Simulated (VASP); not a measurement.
# A VASP study of Mg3Sb2 (PBE): structure first, properties next

What structure and properties does PBE give Mg3Sb2, and how near are they to the measured ones? The steps: full relaxation (PBE), second relaxation, density, ELF and potential (PBE), band structure (PBE), density of states (PBE), vibrations at Γ (PBE), volume scan with PBE and fit for PBE. The start is a cell from a database of measured crystal structures.

Method: PBE; plane waves and PAW (Mg, Sb), in VASP 6.6.1.

**Measured values to reproduce.**

For Mg3Sb2, trigonal CaAl2Si2-type (crushed Bridgman-grown crystals in quartz capillary under Ar, 299 K), “Chemical bonding origin of the unexpected isotropic physical properties in thermoelectric Mg3Sb2 and related materials” (2018, pmc:6226478) gives, by synchrotron powder XRD, Rietveld refinement: lattice constant a 4.56187 ± 3e-05 Å; lattice constant c 7.22944 ± 6e-05 Å.

Most raw output is cut from this account.

The database entry behind the starting cell differs from later determinations by our own check (about 0.5 % long), so it need not match the best structure at ambient conditions.

## 1. Starting point

Before any relaxation, the start is as follows. Symmetry: P-3m1, No. 164, trigonal system. The conventional cell has a = 4.582 Å, b = 4.582 Å, c = 7.244 Å, α = 90.00°, β = 90.00°, γ = 120.00°. Mg has 4 Sb at 2.82 to 2.86 Å nearest. Mg has 6 Sb at 3.15 Å nearest. Nearest to Sb lie 7 Mg at 2.82 to 3.15 Å. Farther neighbours are not listed.

## 2. Full relaxation (PBE)

Properties are meant for the cell that this level of theory prefers, so cell and atoms are relaxed first (ISIF = 3) until forces and stress are small; EDIFFG sets the threshold. PBE, the usual starting point, adds the gradient of the density.

INCAR

```
SYSTEM = Mg3Sb2
PREC = Accurate
ENCUT = 400
EDIFF = 1E-06
NELM = 100
ISMEAR = 1
SIGMA = 0.2
LREAL = .FALSE.
ALGO = Normal
GGA = PE
NBANDS = 14
LORBIT = 11
LWAVE = .FALSE.
LCHARG = .FALSE.
KPAR = 4
IBRION = 2
NSW = 60
ISIF = 3
EDIFFG = -0.01
```

POSCAR

```
Mg3Sb2
1.0
    4.5820000000      0.0000000000      0.0000000000
   -2.2910000000      3.9681284001      0.0000000000
    0.0000000000      0.0000000000      7.2440000000
Mg Sb
3 2
Direct
    0.3333333333      0.6666666667      0.6300000000
    0.6666666667      0.3333333333      0.3700000000
    0.0000000000      0.0000000000      0.0000000000
    0.3333333333      0.6666666667      0.2350000000
    0.6666666667      0.3333333333      0.7650000000
```

KPOINTS

```
Automatic mesh
0
Gamma
6 6 3
0 0 0
```

Potentials, in the order of the species: Mg and Sb (PBE family, release 64).

Run with:

```console
mpirun -np 4 vasp_std
```

The job ended after 25 s (4 MPI ranks of Intel Xeon Platinum 8488C (Sapphire Rapids), shared host; peak memory 0.83 GiB; 97 s of CPU time).

The gap is read on the k-mesh alone, so it is an upper bound where the band edges lie off the mesh. The gap is under twice the smearing width, so the edge states are partly filled and the run can't tell a small gap from a semimetal. Methfessel-Paxton smearing is not meant for a cell with a gap. The run keeps the 12 symmetry operations of its start, so it cannot find a distortion of lower symmetry.

Relaxation path:

```tsv
step	energy less that of the first step (eV)	largest force (eV/Å)	pressure (GPa)	volume (Å³)
1	0.0000	0.4859	0.94	131.71
2	-0.0260	0.2376	-0.24	134.69
3	-0.0269	0.1872	-0.49	135.37
4	-0.0338	0.1208	-0.23	134.29
5	-0.0369	0.0339	0.12	132.92
6	-0.0381	0.0101	0.01	133.12
7	-0.0382	0.0133	-0.04	133.20
8	-0.0383	0.0119	-0.03	133.19
9	-0.0382	0.0109	-0.03	133.19
10	-0.0383	0.0025	0.02	133.06
```

```tsv
conventional cell, symmetrised	before	after	change
a (Å)	4.582	4.596	+0.3 %
b (Å)	4.582	4.596	+0.3 %
c (Å)	7.244	7.275	+0.4 %
volume (Å³/atom)	26.34	26.61	+1.0 %
```

The atoms that moved most (Å, as changes of fractional coordinates times the final cell):

```tsv
atom	dx	dy	dz	length
Sb4	0.000	0.000	-0.069	0.069
Sb5	0.000	0.000	0.069	0.069
Mg1	0.000	0.000	0.016	0.016
Mg2	0.000	0.000	-0.016	0.016
```

Final coordinates:

```
Mg Sb
1.0
     4.59568    0.00000    0.00000
    -2.29784    3.97998    0.00000
     0.00000    0.00000    7.27455
Mg Sb
3 2
Direct
  0.33333 0.66667 0.63225
  0.66667 0.33333 0.36775
  0.00000 0.00000 0.00000
  0.33333 0.66667 0.22556
  0.66667 0.33333 0.77444
```

A gap read on the k-mesh alone can miss the band edges.

This step gave:

```
electrons                       : 16
bands                           : 14
irreducible k points            : 17
symmetry operations             : 12
free energy (TOTEN)             : -14.62 eV
energy at zero smearing         : -14.62 eV
Fermi energy                    : 4.413 eV
pressure                        : 0.01749 GPa
metallic                        : no
valence top at k                : 0, 0, 0
conduction bottom at k          : 0.5, 0, 0.3333
least direct gap at k           : 0, 0, 0
SCF cycles over all ionic steps : 55
gap on the k-mesh               : 0.1992 eV
least direct gap on the k-mesh  : 1.008 eV
```

It ends with a largest force of 0.003 eV/Å and a pressure of 0.02 GPa. The volume lies +1.0 % from that of the database's start.

## 3. Second relaxation

The basis stayed that of the start cell while the cell moved. A rerun from the cell reached resets it; the error of the finite cutoff stays.

INCAR is that of step 2.

POSCAR

```
Mg3Sb2
1.0
    4.5956813951      0.0000000000      0.0000000000
   -2.2978406976      3.9799768358      0.0000000000
    0.0000000000      0.0000000000      7.2745465462
Mg Sb
3 2
Direct
    0.3333333333      0.6666666667      0.6322484047
    0.6666666667      0.3333333333      0.3677515953
    0.0000000000      0.0000000000      0.0000000000
    0.3333333333      0.6666666667      0.2255590137
    0.6666666667      0.3333333333      0.7744409863
```

KPOINTS is that of step 2.

Run with:

```console
mpirun -np 4 vasp_std
```

Run time: 5.2 s. Hardware: 4 MPI ranks; peak memory 0.77 GiB; 19 s of CPU time.

Little changed from the start: no atom moved by 0.005 Å and no cell edge by 0.1 %.

This step gave:

```
pressure                        : 0.01532 GPa
SCF cycles over all ionic steps : 12
gap on the k-mesh               : 0.1987 eV
least direct gap on the k-mesh  : 1.007 eV
```

It ends with a largest force of 0.003 eV/Å and a pressure of 0.02 GPa. The volume moved by under 0.01 %: the run met its threshold at the first step.

(Continued.)

[Lines on the potential files, build, host, timing and source positions are cut from VASP's logs without a mark.]

[Logs are printed without paths, hosts, clocks, repeated set-up lines and the standing remarks that a program may print on its own settings, such as how far it seeks lower states.]

[Hosts, paths, dates, database ids (printed as entryN), source tags and the programs' standing remarks are cut or masked in the printed files.]

[In band tables of VASP the shares of atoms and orbitals are scaled to a sum of 1 inside the atoms' spheres.]
